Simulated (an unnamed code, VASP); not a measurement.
# Pd (Pd(100) film of 4 layers): VASP beside the unnamed code

Aim: how closely do two programs agree when they are given the same cell, functional and k mesh? The cell is taken from a series of runs on this material, whose earlier steps may have relaxed, scaled, displaced or heated it; both programs get it as it stands.

Main program and level: unnamed code; plane waves, with VASP 6.6.1 beside it; PBE.

## Step 1: Starting point

The cell holds 4 atoms: 4 Pd. Cell: a = 2.710 Å, b = 2.710 Å, c = 35.470 Å, α = 90.0°, β = 90.0°, γ = 90.0°. It derives from Pd. Vacuum lies along c.

As a file:

```
Pd
1.0
     2.70997    0.00000    0.00000
     0.00000    2.70997    0.00000
     0.00000    0.00000   35.47000
Pd
4
Direct
  0.00000 0.00000 0.15150
  0.50000 0.50000 0.20851
  0.00000 0.00000 0.26612
  0.50000 0.50000 0.32313
```

## Step 2: VASP: zone-centre phonons, PBE

Second derivatives magnify differences that forces hide, and they need a tight electronic threshold.

Lines of VASP's logs that name or quote its potential files are left out.

File INCAR:

```
SYSTEM = Pd
PREC = Accurate
ENCUT = 500
EDIFF = 1E-08
NELM = 120
ISMEAR = 1
SIGMA = 0.2
LREAL = .FALSE.
ALGO = Normal
GGA = PE
NBANDS = 26
LASPH = .TRUE.
LORBIT = 11
LWAVE = .FALSE.
LCHARG = .FALSE.
ISIF = 2
LDIPOL = .TRUE.
IDIPOL = 3
DIPOL = 0.5 0.5 0.237
LVHAR = .TRUE.
IBRION = 8
GGA_COMPAT = .FALSE.
NELMDL = -8
KPAR = 2
```

File POSCAR:

```
Pd
1.0
    2.7099735024      0.0000000000      0.0000000000
    0.0000000000      2.7099735024      0.0000000000
    0.0000000000      0.0000000000     35.4699997778
Pd
4
Direct
    0.0000000000      1.0000000000      0.1514958401
    0.5000000000      0.5000000000      0.2085052597
    0.0000000000      1.0000000000      0.2661211882
    0.5000000000      0.5000000000      0.3231306078
```

File KPOINTS:

```
Automatic mesh
0
Gamma
6 6 1
0 0 0
```

Potentials, in the order of the species: Pd (PBE family, release 64).

On the command line:

```bash
$ mpirun -np 2 vasp_std
```

Numbers of over 12 decimals in the logs are rounded to 6 here.

Output:

```text
[banner, memory and clock lines left out]
running    2 mpi-ranks, on    1 nodes
 distrk:  each k-point on    1 cores,    2 groups
 distr:  one band on    1 cores,    1 groups

 POSCAR found type information on POSCAR Pd
 POSCAR found :  1 types and       4 ions
 LDA part: xc-table for (Slater+PW92), standard interpolation
 POSCAR, INCAR and KPOINTS ok, starting setup
 FFT: planning ... GRIDC
 FFT: planning ... GRID_SOFT
 FFT: planning ... GRID
 WAVECAR not read
 entering main loop
       N       E                     dE             d eps       ncg     rms          rms(c)
DAV:   1     0.262379545808E+03    0.26238E+03   -0.15948E+04   520   0.119E+03
DAV:   2    -0.817051163467E+01   -0.27055E+03   -0.26038E+03   690   0.254E+02
DAV:   3    -0.201478446831E+02   -0.11977E+02   -0.11551E+02   576   0.559E+01
DAV:   4    -0.204337964734E+02   -0.28595E+00   -0.28354E+00   652   0.854E+00
DAV:   5    -0.204411301791E+02   -0.73337E-02   -0.73013E-02   606   0.126E+00
DAV:   6    -0.204414758531E+02   -0.34567E-03   -0.34560E-03   690   0.256E-01
DAV:   7    -0.204414885694E+02   -0.12716E-04   -0.12716E-04   632   0.422E-02
DAV:   8    -0.204414892331E+02   -0.66369E-06   -0.66380E-06   650   0.875E-03    0.129E+01
DAV:   9    -0.195066426377E+02    0.93485E+00   -0.28257E+00   538   0.120E+01    0.633E+00
DAV:  10    -0.195049260707E+02    0.17166E-02   -0.75775E-01   522   0.554E+00    0.300E+00
DAV:  11    -0.199234574287E+02   -0.41853E+00   -0.49230E+00   526   0.189E+01    0.695E+00
DAV:  12    -0.194453118856E+02    0.47815E+00   -0.62870E-01   548   0.979E+00    0.161E+00
DAV:  13    -0.194172822133E+02    0.28030E-01   -0.11613E-01   572   0.278E+00    0.250E-01
DAV:  14    -0.194164565513E+02    0.82566E-03   -0.55385E-03   564   0.513E-01    0.842E-02
[...]
DAV:  25    -0.194166349504E+02   -0.41996E-05   -0.17617E-07   446   0.141E-03    0.465E-04
DAV:  26    -0.194166361520E+02   -0.12017E-05   -0.29075E-08   444   0.538E-04    0.314E-04
DAV:  27    -0.194166370087E+02   -0.85662E-06   -0.18262E-08   392   0.609E-04    0.131E-04
DAV:  28    -0.194166374025E+02   -0.39383E-06   -0.39242E-09   376   0.252E-04    0.154E-04
DAV:  29    -0.194166375263E+02   -0.12382E-06   -0.81317E-10   356   0.180E-04    0.661E-05
DAV:  30    -0.194166376003E+02   -0.74027E-07   -0.51078E-10   340   0.132E-04    0.122E-05
DAV:  31    -0.194166376145E+02   -0.14169E-07   -0.12241E-11   342   0.384E-05    0.936E-06
DAV:  32    -0.194166376224E+02   -0.79344E-08    0.19128E-11   332   0.245E-05
   1 F= -.19416638E+02 E0= -.19404497E+02  d E =-.364210E-01
 Linear response reoptimize wavefunctions to high precision
DAV:   1    -0.194166376245E+02   -0.20764E-08    0.60085E-11   326   0.981E-06
DAV:   2    -0.194166376245E+02    0.43656E-10    0.62001E-11   286   0.429E-06
 Linear response DOF=           4
 Linear response progress:
  Degree of freedom:   1/  4
       N       E                     dE             d eps       ncg     rms          rms(c)
RMM:   1    -0.243963960103E+00   -0.24396E+00   -0.23059E-01  1320   0.298E+00
RMM:   2    -0.243851429833E+00    0.11253E-03   -0.33877E-03  1259   0.376E-01    0.877E-02
RMM:   3    -0.243645541040E+00    0.20589E-03   -0.94271E-05  1252   0.665E-02    0.525E-02
RMM:   4    -0.245300644661E+00   -0.16551E-02   -0.40190E-04  1356   0.876E-02    0.457E-01
RMM:   5    -0.243454755915E+00    0.18459E-02   -0.23818E-04  1353   0.767E-02    0.149E-02
RMM:   6    -0.243412890952E+00    0.41865E-04   -0.52445E-06  1307   0.148E-02    0.138E-02
RMM:   7    -0.243399913699E+00    0.12977E-04   -0.45756E-06  1318   0.119E-02    0.130E-02
RMM:   8    -0.243375456534E+00    0.24457E-04   -0.24321E-06  1330   0.895E-03    0.766E-03
RMM:   9    -0.243365370742E+00    0.10086E-04   -0.13679E-06  1307   0.638E-03    0.210E-03
RMM:  10    -0.243360019403E+00    0.53513E-05   -0.59049E-08  1316   0.162E-03    0.191E-03
RMM:  11    -0.243357817956E+00    0.22014E-05   -0.13542E-08  1312   0.494E-04    0.647E-04
RMM:  12    -0.243356821228E+00    0.99673E-06   -0.77235E-09  1340   0.162E-04    0.399E-05
RMM:  13    -0.243356635537E+00    0.18569E-06   -0.18156E-08  1383   0.479E-05    0.182E-05
RMM:  14    -0.243356655022E+00   -0.19485E-07   -0.65169E-09  1401   0.272E-05    0.927E-06
RMM:  15    -0.243356645611E+00    0.94115E-08   -0.54959E-09  1353   0.186E-05    0.126E-06
 first order change of Fermi-energy  -0.74090E-03
 force on displaced ion       1 direction 1 :  -1.753   0.000  -0.000
 Linear response progress:
  Degree of freedom:   2/  4
       N       E                     dE             d eps       ncg     rms          rms(c)
RMM:   1     0.120562786009E-01    0.12056E-01    0.81636E+00  1510   0.835E+00
RMM:   2    -0.643913473266E+00   -0.65597E+00   -0.19844E-01   816   0.248E+00    0.591E+00
RMM:   3    -0.878324703199E+02   -0.87189E+02   -0.12571E+01  1188   0.164E+01    0.105E+02
RMM:   4    -0.875486237226E+00    0.86957E+02   -0.11641E+01  1399   0.155E+01    0.299E+00
RMM:   5    -0.326644946463E+00    0.54884E+00   -0.25151E-01   840   0.271E+00    0.196E+00
RMM:   6    -0.295072670596E+00    0.31572E-01   -0.50316E-02   791   0.131E+00    0.313E-01
RMM:   7    -0.294534358238E+00    0.53831E-03   -0.16743E-03   814   0.231E-01    0.271E-01
RMM:   8    -0.294091219303E+00    0.44314E-03   -0.43006E-04   819   0.120E-01    0.192E-01
RMM:   9    -0.293850492535E+00    0.24073E-03   -0.10186E-04   844   0.616E-02    0.102E-01
RMM:  10    -0.293852777205E+00   -0.22847E-05   -0.37768E-05   847   0.385E-02    0.375E-02
RMM:  11    -0.293936250736E+00   -0.83474E-04    0.15067E-06   820   0.152E-02    0.402E-02
RMM:  12    -0.293970517167E+00   -0.34266E-04    0.57414E-06   832   0.670E-03    0.969E-03
RMM:  13    -0.293998793692E+00   -0.28277E-04   -0.34651E-06   862   0.353E-03    0.715E-03
RMM:  14    -0.294044982280E+00   -0.46189E-04   -0.13448E-06   894   0.375E-03    0.472E-03
[...]
RMM:  27    -0.294080917402E+00   -0.12293E-07    0.42487E-08   709   0.472E-05    0.127E-06
RMM:  28    -0.294080905789E+00    0.11612E-07    0.12826E-07   561   0.473E-05    0.123E-06
RMM:  29    -0.294080931240E+00   -0.25450E-07   -0.10584E-07   421   0.463E-05    0.945E-07
RMM:  30    -0.294080912126E+00    0.19113E-07    0.78626E-08   621   0.473E-05    0.211E-06
RMM:  31    -0.294080922212E+00   -0.10085E-07    0.64897E-09   520   0.464E-05    0.179E-06
RMM:  32    -0.294080912940E+00    0.92719E-08    0.10910E-07   482   0.469E-05    0.183E-06
RMM:  33    -0.294080929072E+00   -0.16132E-07   -0.30416E-08   393   0.463E-05    0.122E-06
RMM:  34    -0.294080925827E+00    0.32455E-08    0.40614E-08   534   0.470E-05    0.160E-06
 first order change of Fermi-energy   0.46914E+00
 force on displaced ion       1 direction 3 :   0.000  -0.000  -5.063
 Linear response progress:
  Degree of freedom:   3/  4
       N       E                     dE             d eps       ncg     rms          rms(c)
RMM:   1    -0.245336234507E+00   -0.24534E+00   -0.24584E-01  1352   0.307E+00
RMM:   2    -0.243357074943E+00    0.19792E-02   -0.31670E-03  1253   0.380E-01    0.102E-01
RMM:   3    -0.243102252485E+00    0.25482E-03   -0.21357E-04  1225   0.841E-02    0.584E-02
[... 10 lines left out ...]
RMM:  14    -0.242874303976E+00   -0.10065E-07   -0.57597E-08  1398   0.278E-05    0.106E-05
RMM:  15    -0.242874275874E+00    0.28103E-07   -0.33032E-08  1410   0.198E-05    0.274E-06
RMM:  16    -0.242874277420E+00   -0.15464E-08   -0.11542E-08  1260   0.172E-05    0.177E-06
 first order change of Fermi-energy   0.12494E-03
 force on displaced ion       2 direction 1 :  -3.903   0.000   0.002
 Linear response progress:
  Degree of freedom:   4/  4
       N       E                     dE             d eps       ncg     rms          rms(c)
RMM:   1     0.186688060772E-01    0.18669E-01    0.77365E+00  1505   0.807E+00
RMM:   2    -0.654402259985E+00   -0.67307E+00   -0.19818E-01   814   0.258E+00    0.602E+00
RMM:   3    -0.922677485454E+02   -0.91613E+02   -0.13198E+01  1187   0.169E+01    0.108E+02
RMM:   4    -0.933048684901E+00    0.91335E+02   -0.12245E+01  1399   0.158E+01    0.352E+00
RMM:   5    -0.329193579246E+00    0.60386E+00   -0.28331E-01   838   0.276E+00    0.215E+00
RMM:   6    -0.292790967646E+00    0.36403E-01   -0.55126E-02   793   0.135E+00    0.460E-01
RMM:   7    -0.290554454627E+00    0.22365E-02   -0.74862E-04   817   0.134E-01    0.145E-01
RMM:   8    -0.290198894725E+00    0.35556E-03   -0.98513E-05   826   0.538E-02    0.666E-02
RMM:   9    -0.290177882344E+00    0.21012E-04   -0.76973E-05   827   0.499E-02    0.794E-02
RMM:  10    -0.290051870993E+00    0.12601E-03   -0.36740E-05   846   0.373E-02    0.135E-02
[... 100 further cycles ...]
RMM: 111    -0.290103794595E+00   -0.27424E-08   -0.28988E-07   314   0.923E-05    0.320E-07
RMM: 112    -0.290103805763E+00   -0.11168E-07   -0.42134E-07   318   0.923E-05    0.274E-07
RMM: 113    -0.290103808224E+00   -0.24607E-08   -0.43291E-07   315   0.923E-05    0.847E-07
RMM: 114    -0.290103792086E+00    0.16138E-07   -0.28889E-07   319   0.923E-05    0.664E-07
RMM: 115    -0.290103798789E+00   -0.67028E-08   -0.33511E-07   316   0.923E-05    0.284E-07
RMM: 116    -0.290103804330E+00   -0.55415E-08   -0.41006E-07   318   0.923E-05    0.286E-07
RMM: 117    -0.290103804068E+00    0.26213E-09   -0.38843E-07   317   0.923E-05    0.714E-07
RMM: 118    -0.290103794563E+00    0.95055E-08   -0.31185E-07   317   0.922E-05    0.460E-07
RMM: 119    -0.290103803315E+00   -0.87522E-08   -0.38359E-07   316   0.923E-05    0.169E-07
RMM: 120    -0.290103800837E+00    0.24782E-08   -0.37828E-07   315   0.923E-05    0.401E-07
 first order change of Fermi-energy   0.52295E+00
 force on displaced ion       2 direction 3 :  -0.000   0.000  -8.912
 Linear response finished
```

Hardware: 2 MPI ranks of Intel Xeon Platinum 8259CL at 2.50GHz (Skylake/Cascade Lake), shared host.

OUTCAR, selected parts (step 2):

```text
ion  position               nearest neighbor table
   1  0.000  0.000  0.151-   2 2.79   2 2.79   2 2.79   2 2.79
   2  0.500  0.500  0.209-   1 2.79   1 2.79   1 2.79   1 2.79   3 2.80   3 2.80   3 2.80   3 2.80

  LATTYP: Found a simple tetragonal cell.
 ALAT       =     2.7099735024
 C/A-ratio  =    13.0886887810

 Subroutine GETGRP returns: Found 16 space group operations
 (whereof  8 operations were pure point group operations)

The static configuration has the point symmetry C_4v.
 The point group associated with its full space group is D_4h.

 Found     10 irreducible k-points:

   k-points           NKPTS =     10   k-points in BZ     NKDIM =     10   number of bands    NBANDS=     26

   dimension x,y,z NGX =    20 NGY =   20 NGZ =  270
   dimension x,y,z NGXF=    40 NGYF=   40 NGZF=  540

   ENCUT  =  500.0 eV  36.75 Ry    6.06 a.u.   4.94  4.94 64.67*2*pi/ulx,y,z

   NELECT =      40.0000    total number of electrons

 k-points in reciprocal lattice and weights: Automatic mesh
   0.00000000  0.00000000  0.00000000       0.028
   0.16666667  0.00000000  0.00000000       0.111
   0.33333333  0.00000000  0.00000000       0.111
   0.50000000  0.00000000  0.00000000       0.056
   0.16666667  0.16666667  0.00000000       0.111
   0.33333333  0.16666667  0.00000000       0.222
   0.50000000  0.16666667  0.00000000       0.111
   0.33333333  0.33333333  0.00000000       0.111
   0.50000000  0.33333333  0.00000000       0.111
   0.50000000  0.50000000  0.00000000       0.028

 dipolmoment           0.000000      0.000000     -0.000000 electrons x Angstroem

 average (electrostatic) potential at core
       1 -81.5116       2 -81.9594       3 -81.9594       4 -81.5116

  Total        0.0951355      0.0951355     -0.5568397      0.0000000     -0.0000000     -0.0000000
  in kB        0.5851426      0.5851426     -3.4249129      0.0000000     -0.0000000     -0.0000000
  external PRESSURE =      -0.7515426 kB  Pullay stress =       0.0000000 kB

  energy-cutoff  :      500.00
  volume of cell :      260.49
      direct lattice vectors                 reciprocal lattice vectors
     2.709973502  0.000000000  0.000000000     0.369007298  0.000000000  0.000000000
     0.000000000  2.709973502  0.000000000     0.000000000  0.369007298  0.000000000
     0.000000000  0.000000000 35.469999778     0.000000000  0.000000000  0.028192839

 POSITION                                       TOTAL-FORCE (eV/Angst)
 -----------------------------------------------------------------------------------
      0.00000      0.00000      5.37356         0.000000      0.000000      0.071094
      1.35499      1.35499      7.39568         0.000000      0.000000      0.053127
      0.00000      0.00000      9.43932        -0.000000      0.000000     -0.053127
      1.35499      1.35499     11.46144        -0.000000     -0.000000     -0.071094
 -----------------------------------------------------------------------------------
    total drift:                               -0.000000      0.000000     -0.000074

 Eigenvectors and eigenvalues of the dynamical matrix
 ----------------------------------------------------

   1 f  =    6.028769 THz    37.879870 2PiTHz  201.098075 cm-1    24.932972 meV
             X         Y         Z           dx          dy          dz
      0.000000  0.000000  5.373557    -0.000000   -0.000000    0.280919
      1.354987  1.354987  7.395682     0.000000    0.000000   -0.648910
      0.000000  0.000000  9.439318    -0.000000   -0.000000    0.648910
      1.354987  1.354987 11.461443     0.000000    0.000000   -0.280919

   2 f  =    4.655568 THz    29.251797 2PiTHz  155.293037 cm-1    19.253874 meV
             X         Y         Z           dx          dy          dz
      0.000000  0.000000  5.373557    -0.000000   -0.000000    0.532302
      1.354987  1.354987  7.395682     0.000000    0.000000   -0.465461
      0.000000  0.000000  9.439318    -0.000000   -0.000000   -0.465461
      1.354987  1.354987 11.461443     0.000000    0.000000    0.532302

   3 f  =    3.964768 THz    24.911371 2PiTHz  132.250417 cm-1    16.396955 meV
             X         Y         Z           dx          dy          dz
      0.000000  0.000000  5.373557     0.115661    0.242803   -0.000000
      1.354987  1.354987  7.395682    -0.281241   -0.590400   -0.000000
      0.000000  0.000000  9.439318     0.281241    0.590400   -0.000000
      1.354987  1.354987 11.461443    -0.115661   -0.242803    0.000000

   4 f  =    3.964768 THz    24.911371 2PiTHz  132.250417 cm-1    16.396955 meV
             X         Y         Z           dx          dy          dz
      0.000000  0.000000  5.373557     0.242803   -0.115661    0.000000
      1.354987  1.354987  7.395682    -0.590400    0.281241   -0.000000
      0.000000  0.000000  9.439318     0.590400   -0.281241    0.000000
      1.354987  1.354987 11.461443    -0.242803    0.115661    0.000000

   5 f  =    2.896550 THz    18.199559 2PiTHz   96.618498 cm-1    11.979162 meV
             X         Y         Z           dx          dy          dz
      0.000000  0.000000  5.373557     0.148186   -0.476571   -0.000000
      1.354987  1.354987  7.395682    -0.148733    0.478330   -0.000000
      0.000000  0.000000  9.439318    -0.148733    0.478330   -0.000000
      1.354987  1.354987 11.461443     0.148186   -0.476571   -0.000000

   6 f  =    2.896550 THz    18.199559 2PiTHz   96.618498 cm-1    11.979162 meV
             X         Y         Z           dx          dy          dz
      0.000000  0.000000  5.373557     0.476571    0.148186    0.000000
      1.354987  1.354987  7.395682    -0.478330   -0.148733    0.000000
      0.000000  0.000000  9.439318    -0.478330   -0.148733   -0.000000
      1.354987  1.354987 11.461443     0.476571    0.148186   -0.000000

   7 f  =    2.503450 THz    15.729643 2PiTHz   83.506118 cm-1    10.353434 meV
             X         Y         Z           dx          dy          dz
      0.000000  0.000000  5.373557    -0.000000   -0.000000    0.648910
      1.354987  1.354987  7.395682     0.000000    0.000000    0.280919
      0.000000  0.000000  9.439318     0.000000    0.000000   -0.280919
      1.354987  1.354987 11.461443     0.000000    0.000000   -0.648910

   8 f  =    1.367580 THz     8.592760 2PiTHz   45.617564 cm-1     5.655855 meV
             X         Y         Z           dx          dy          dz
      0.000000  0.000000  5.373557     0.092344    0.647412   -0.000000
      1.354987  1.354987  7.395682     0.037977    0.266249   -0.000000
      0.000000  0.000000  9.439318    -0.037977   -0.266249   -0.000000
      1.354987  1.354987 11.461443    -0.092344   -0.647412   -0.000000

   9 f  =    1.367580 THz     8.592760 2PiTHz   45.617564 cm-1     5.655855 meV
             X         Y         Z           dx          dy          dz
      0.000000  0.000000  5.373557    -0.647412    0.092344   -0.000000
      1.354987  1.354987  7.395682    -0.266249    0.037977   -0.000000
      0.000000  0.000000  9.439318     0.266249   -0.037977   -0.000000
      1.354987  1.354987 11.461443     0.647412   -0.092344   -0.000000

  10 f/i=    0.005338 THz     0.033542 2PiTHz    0.178071 cm-1     0.022078 meV
             X         Y         Z           dx          dy          dz
      0.000000  0.000000  5.373557    -0.477702    0.150740    0.000000
      1.354987  1.354987  7.395682    -0.475944    0.150186    0.000000
      0.000000  0.000000  9.439318    -0.475944    0.150186    0.000000
      1.354987  1.354987 11.461443    -0.477702    0.150740    0.000000

  11 f/i=    0.005338 THz     0.033542 2PiTHz    0.178071 cm-1     0.022078 meV
             X         Y         Z           dx          dy          dz
      0.000000  0.000000  5.373557     0.150740    0.477702    0.000000
      1.354987  1.354987  7.395682     0.150186    0.475944    0.000000
      0.000000  0.000000  9.439318     0.150186    0.475944    0.000000
      1.354987  1.354987 11.461443     0.150740    0.477702    0.000000

  12 f/i=    0.311880 THz     1.959602 2PiTHz   10.403207 cm-1     1.289833 meV
             X         Y         Z           dx          dy          dz
      0.000000  0.000000  5.373557     0.000000    0.000000   -0.465461
      1.354987  1.354987  7.395682     0.000000    0.000000   -0.532302
      0.000000  0.000000  9.439318     0.000000    0.000000   -0.532302
      1.354987  1.354987 11.461443     0.000000    0.000000   -0.465461

 ELASTIC MODULI CONTR FROM IONIC RELAXATION (kBar)
 Direction    XX          YY          ZZ          XY          YZ          ZX
 --------------------------------------------------------------------------------
 XX        -572.8199   -572.8199   -460.5565      0.0000      0.0000      0.0000
 YY        -572.8199   -572.8199   -460.5565      0.0000      0.0000      0.0000
 ZZ        -460.5565   -460.5565   -380.3150      0.0000      0.0000      0.0000
 XY           0.0000      0.0000      0.0000      0.0000      0.0000      0.0000
 YZ           0.0000      0.0000      0.0000      0.0000    -85.9906     -0.0000
 ZX           0.0000      0.0000      0.0000      0.0000     -0.0000    -48.4696
 --------------------------------------------------------------------------------

 vacuum level on the upper side and lower side of the slab         3.350         3.350
```

Energies printed during the response cycles are not total energies of the cell.

## Correction: the dipole correction in a response run

The input of VASP's phonon run in step 2 combines linear response (IBRION = 8) with the dipole correction (LDIPOL). VASP doesn't warn of that, but in this version the combination can spoil the modes that move atoms along the normal. The modes show it: a free slab can be moved in any direction at no cost, so three of them must be zero, yet only two lie within 10 cm⁻¹ of zero.

The rerun leaves the dipole correction out. Changes to INCAR:

```diff
-LDIPOL = .TRUE.
-IDIPOL = 3
-DIPOL = 0.5 0.5 0.237
-LVHAR = .TRUE.
-KPAR = 2
+KPAR = 4
```

KPAR shares the k points among the ranks. Before and after:

| run | LDIPOL |
| --- | --- |
| first run | on |
| rerun | off |
| finite displacements | on |

The modes in cm⁻¹, with imaginary ones negative and each column sorted, so that a row need not be the same vibration throughout:

| no. | first run | rerun | finite displacements |
| --- | --- | --- | --- |
| 1 | -10.4 | -0.2 | -0.1 |
| 2 | -0.2 | -0.2 | -0.1 |
| 3 | -0.2 | -0.2 | -0.1 |
| 4 | 45.6 | 45.6 | 45.6 |
| 5 | 45.6 | 45.6 | 45.6 |
| 6 | 83.5 | 84.6 | 84.7 |
| 7 | 96.6 | 96.6 | 96.4 |
| 8 | 96.6 | 96.6 | 96.4 |
| 9 | 132.3 | 132.3 | 132.5 |
| 10 | 132.3 | 132.3 | 132.5 |
| 11 | 155.3 | 154.9 | 155.0 |
| 12 | 201.1 | 201.1 | 201.0 |

Finite displacements (IBRION = 6) are an independent check, and do work with the dipole correction. Row by row, the rerun and that check differ by at most 0.3 cm⁻¹. The first run was on 2 MPI ranks of Intel Xeon Platinum 8259CL at 2.50GHz (Skylake/Cascade Lake), shared host. The new runs used another build of VASP 6.6.1, on 4 MPI ranks of AMD EPYC (Zen 4) in a virtual machine, shared host.

Row by row, the first run and the rerun differ most at no. 1 (-10.4 against -0.2 cm⁻¹). These values supersede the first ones. Other numbers and conclusions above still rest on the first settings, and may be off too.

(Continued in part 2 of 2.)

[Lines on the potential files, build, host, timing and source positions are cut from VASP's logs without a mark.]

[Logs are printed without paths, hosts, clocks, repeated set-up lines and the standing remarks that a program may print on its own settings, such as how far it seeks lower states.]

[Hosts, paths, dates, database ids (printed as entryN), source tags and the programs' standing remarks are cut or masked in the printed files.]

[VASP runs that did not converge can be left out without a line of their own.]
